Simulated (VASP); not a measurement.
Wanted: the native input for a VASP 6.6.1 run.

| Property | Result |
| --- | --- |
| Task | relaxation of cell and atoms |
| Functional | PBE |
| Potentials or basis | VASP PAW PBE potentials, release 64 (Si, Ge_d) |
| Cutoff | 520 eV |
| k mesh | 4 × 4 × 4 |
| Occupations | gaussian, width 0.15 eV |
| Spin | no spin polarisation |
| Further INCAR settings | PREC = Normal; LREAL = Auto; ALGO = Fast; EDIFF = 1e-05; ISYM = 0; IBRION = 2; EDIFFG = -0.03; NSW = 110; ISIF = 3 |

The structure of Si3Ge lies in POSCAR:

```
Si3Ge
1.0
    3.9573773700      2.1783835500      3.2869943700
   -3.9650220400      2.3635798900      3.1653154600
    0.1565624200     -4.4621480000      3.1696759800
Si Ge
6 2
Direct
    0.6204943300      0.1012490400      0.6185354300
    0.3626769200      0.3644167900      0.8745775300
    0.8630652600      0.3732470600      0.3799176800
    0.3818110800      0.8873433100      0.3781482700
    0.1282547500      0.6143233400      0.6073299700
    0.6090187000      0.6285786700      0.1163138000
    0.8512994100      0.8884809200      0.9000346100
    0.1300743800      0.1630324600      0.1351605200
```

The cell was built by a generator and needn't be a form met in nature.

These files were run (other wordings do the same):

INCAR

```
ALGO = Fast ; EDIFF = 1E-5
EDIFFG = -0.03 ; ENCUT = 520
GGA = PE ; IBRION = 2
ISIF = 3 ; ISMEAR = 0
ISYM = 0 ; KPAR = 2
LASPH = T ; LCHARG = F
LREAL = Auto ; LWAVE = F
NELM = 80 ; NSW = 110
PREC = Normal ; SIGMA = 0.15
```

KPOINTS

```
k-points
0
Gamma
  4 4 4
```

Potentials or basis: VASP PAW PBE potentials, release 64 (Si, Ge_d).

The run is started by

```bash
$ cat potpaw_PBE.64/Si/POTCAR potpaw_PBE.64/Ge_d/POTCAR > POTCAR
$ mpirun -np 2 vasp_std > vasp.out
```

Results of the run:

| Quantity | Value |
| --- | --- |
| Relaxed volume | 21.19 Å³/atom |
| Relaxed cell | a = 5.534 Å, b = 5.535 Å, c = 5.534 Å, α = 90.03°, β = 90.02°, γ = 90.03° |
| Space group after relaxing (to 0.05 Å) | R-3m (No. 166) |
| Energy gained by relaxing | 126.7 meV/atom |
| Ionic steps | 18 |
| Pressure after relaxing | -0.1 GPa |
| Largest force after relaxing | 0.026 eV/Å |
| Band gap on the k mesh | 0.44 eV, direct |

Run time: 2.6 min on 2 MPI ranks on Intel(R) Xeon(R) 6975P-C (Granite Rapids), on a shared host, peak memory 0.26 GiB a rank.

A second look at the settings:

There is a warning in the output of the VASP run above:

```
You have a (more or less) 'small supercell' and for smaller cells
it is recommended to use the reciprocal-space projection scheme!
The real-space optimization is not efficient for small cells and it
is also less accurate ...
Therefore, set LREAL=.FALSE. in the INCAR file.
```

LREAL = Auto evaluates the projectors on a real-space grid. That approximation is meant to save time in large cells, and LREAL = .FALSE. avoids its error.

The run was repeated with this line in the INCAR, and nothing else changed:

```
LREAL = .FALSE.
```

The warning no longer appears.

|  | first run | second run |
| --- | --- | --- |
| relaxed volume per atom (Å³) | 21.19 | 21.15 |
| relaxed length of the first cell vector (Å) | 5.534 | 5.531 |
| relaxed length of the second cell vector (Å) | 5.535 | 5.531 |
| relaxed length of the third cell vector (Å) | 5.534 | 5.530 |
| gap on the k mesh (eV) | 0.44 | 0.44 |

Here the values hardly move, which could only be known by checking.

Both runs used VASP 6.6.1, the later one in a build with local bug fixes. The second took 8.7 min on one core of an Intel Xeon 6975P-C, on a shared host.
